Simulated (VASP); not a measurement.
The system is MgO.

```
Mg O
1.0
     0.00000    2.07171    2.07171
     2.07171    0.00000    2.07171
     2.07171    2.07171    0.00000
Mg O
1 1
Direct
  0.00000 0.00000 0.00000
  0.50000 0.50000 0.50000
```

Base run:

* Program: VASP 6.6.1
* Functional: LDA
* Potentials or basis: VASP PAW LDA potentials, release 64 (Mg_sv, O)
* Cutoff: 600 eV
* k mesh: 10 × 10 × 10
* Occupations: gaussian, width 0.01 eV
* Spin: no spin polarisation

Its results: band gap on the k mesh 5.17 eV, direct; pressure 2.4 GPa.

Question: The run is repeated on the same cell with these changes: potentials or basis from VASP PAW LDA potentials, release 64 (Mg_sv, O) to VASP PAW LDA potentials, release 64 (Mg, O); cutoff from 600 eV to 520 eV; further incar settings from ALGO = Normal; EDIFF = 1e-06; NBANDS = 15 to ALGO = Normal; EDIFF = 1e-07; NBANDS = 11; valence electrons from 16 to 8. What comes out?

Answer: Band gap on the k mesh 5.15 eV, direct; pressure 0.3 GPa.

Caveats: the cutoff is under 1.25 times the usual one of these potentials, so pressure, stress and relaxed cells hold a basis-set (Pulay) error (some runs).


Follow-up:

A setting needs another look in one of the VASP runs behind these results (MgO, LDA, 10×10×10 mesh, Mg_sv). ENCUT = 600 eV leaves little margin over the default cutoff (ENMAX) of the Mg_sv potential. An incomplete basis shows most in the stress, where it acts as a false pressure (Pulay stress), and so also in a relaxed cell. The usual choice for stresses is about 1.3 times the largest ENMAX.

The run was repeated with this line in the INCAR, and nothing else changed:

```
ENCUT = 650
```

|  | first run | second run |
| --- | --- | --- |
| pressure (GPa) | 2.44 | 2.04 |
| gap on the k mesh (eV) | 5.17 | 5.17 |

With the change the pressure falls by 0.40 GPa. As far as this setting goes, the second run's values are the better ones. The other settings and the input cell are as before, and weren't tested.

Both runs used VASP 6.6.1, the later one in a build with local bug fixes that don't change this comparison. The second took 4.2 s on one core of an Intel Xeon 6975P-C, on a shared host.

Launch command of the runs: `mpirun -np 1 vasp_std > vasp.out`
